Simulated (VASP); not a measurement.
The system is CaSi2Se4.

```xyz
7
Lattice="2.5596 0.0000 0.0000 0.0000 2.5596 0.0000 0.0000 0.0000 16.0245" Properties=species:S:1:pos:R:3 pbc="T T T"
Ca    1.2798    1.2798    0.0000
Si    0.0000    0.0000   11.7987
Si    0.0000    0.0000    4.2258
Se    0.0000    0.0000   14.0102
Se    0.0000    0.0000    9.5872
Se    0.0000    0.0000    6.4372
Se    0.0000    0.0000    2.0143
```

The cell was built by a generator and needn't be a form met in nature.

```yaml
Program: VASP 6.6.1
Task: relaxation of cell and atoms
Functional: PBE
Dispersion: D3(BJ)
Potentials_or_basis: VASP PAW PBE potentials, release 64 (Ca_sv, Si, Se)
Cutoff: 600 eV
k_mesh: 6 × 6 × 1
Occupations: gaussian, width 0.1 eV
Spin: no spin polarisation
```

At the start: pressure 45.6 GPa; volume 15.00 Å³/atom.

Where does the relaxation end?

Over 19 steps the energy falls by 757.5 meV/atom and the volume is 22.16 Å³/atom (+47.7 %); space group P4/mmm (No. 123, to 0.05 Å).

The path:
| step | energy change (eV) | largest force (eV/Å) | pressure (GPa) | volume (Å³) |
| --- | --- | --- | --- | --- |
| 1 | 0.0000 | 2.7795 | 45.64 | 104.99 |
| 2 | -2.0630 | 1.0781 | -7.89 | 184.11 |
| 3 | -4.5439 | 0.9165 | 3.95 | 140.21 |
| 4 | -4.7769 | 1.1606 | 1.90 | 150.39 |
| 5 | -4.6748 | 0.9755 | -4.21 | 159.21 |
| 6 | -4.7878 | 1.0890 | -0.28 | 152.76 |
| 7 | -4.8257 | 1.1196 | 0.64 | 151.68 |
| 8 | -5.0791 | 0.9338 | -0.87 | 153.43 |
| 9 | -5.2318 | 0.5491 | -1.24 | 155.16 |
| 10 | -5.1523 | 0.5894 | 0.69 | 158.39 |
| 11 | -5.2650 | 0.2450 | -0.94 | 156.33 |
| 12 | -5.2779 | 0.1305 | 0.73 | 152.87 |
| 13 | -5.2792 | 0.1012 | 0.31 | 153.66 |
| 14 | -5.2907 | 0.0847 | 0.26 | 153.54 |
| 15 | -5.2933 | 0.1408 | 0.24 | 153.45 |
| 16 | -5.2979 | 0.1268 | -0.09 | 154.42 |
| 17 | -5.2997 | 0.1119 | -0.41 | 155.50 |
| 18 | -5.3022 | 0.0483 | -0.17 | 155.25 |
| 19 | -5.3026 | 0.0241 | -0.03 | 155.12 |

Final structure:
```yaml
crystal:
  lattice:
    - [2.92389, 0.00000, 0.00000]
    - [0.00000, 2.92389, 0.00000]
    - [0.00000, 0.00000, 18.14396]
  atoms:
    - { symbol: Ca, position: [0.50000, 0.50000, 0.00000] }
    - { symbol: Si, position: [0.00000, 0.00000, 0.72791] }
    - { symbol: Si, position: [0.00000, 0.00000, 0.27209] }
    - { symbol: Se, position: [0.00000, 0.00000, 0.88711] }
    - { symbol: Se, position: [0.00000, 0.00000, 0.59530] }
    - { symbol: Se, position: [0.00000, 0.00000, 0.40470] }
    - { symbol: Se, position: [0.00000, 0.00000, 0.11289] }
```

Caveat: the k mesh is coarse (spacing up to 0.41 Å⁻¹), so the values aren't converged; the volume moved by over 15 % at a fixed basis, so the end points are rough.

The PBE+D3(BJ) cell relaxation behind this (7 atoms in its input) took 12 min on one MPI rank of Intel Xeon Platinum 8488C (Sapphire Rapids). The command was `mpirun -np 1 vasp_std > vasp.out`. The host was shared, so the time is rough.

Follow-up:

The output of the VASP run above holds a warning:

```
Your highest band is occupied at some k-points! Unless you are
performing a calculation for an insulator or semiconductor, without
unoccupied bands, you have included TOO FEW BANDS!! Please increase
the parameter NBANDS in file INCAR to ensure that the highest band
is unoccupied at all k-points. It is always recommended to include
a few unoccupied bands to accelerate the convergence of
molecular-dynamics runs (even for insulators or semiconductors),
since the presence of unoccupied bands improves wavefunction
prediction and helps to suppress 'band-crossings'.
```

With 25 bands the highest one wasn't always empty. A run without an empty band can't tell whether further states should be occupied, and if they should, its results are off.

So the calculation was run again with this line in the INCAR, and nothing else changed:

```
NBANDS = 35
```

The warning no longer appears.

|  | first run | second run |
| --- | --- | --- |
| relaxed volume per atom (Å³) | 22.16 | 22.15 |
| relaxed length of the first cell vector (Å) | 2.924 | 2.923 |
| relaxed length of the third cell vector (Å) | 18.144 | 18.145 |

Here the values hardly move, which could only be known by checking.

Both runs used VASP 6.6.1, the later one in a build with local bug fixes. The second took 13 min on one core of an Intel Xeon Platinum 8375C, on a shared host.
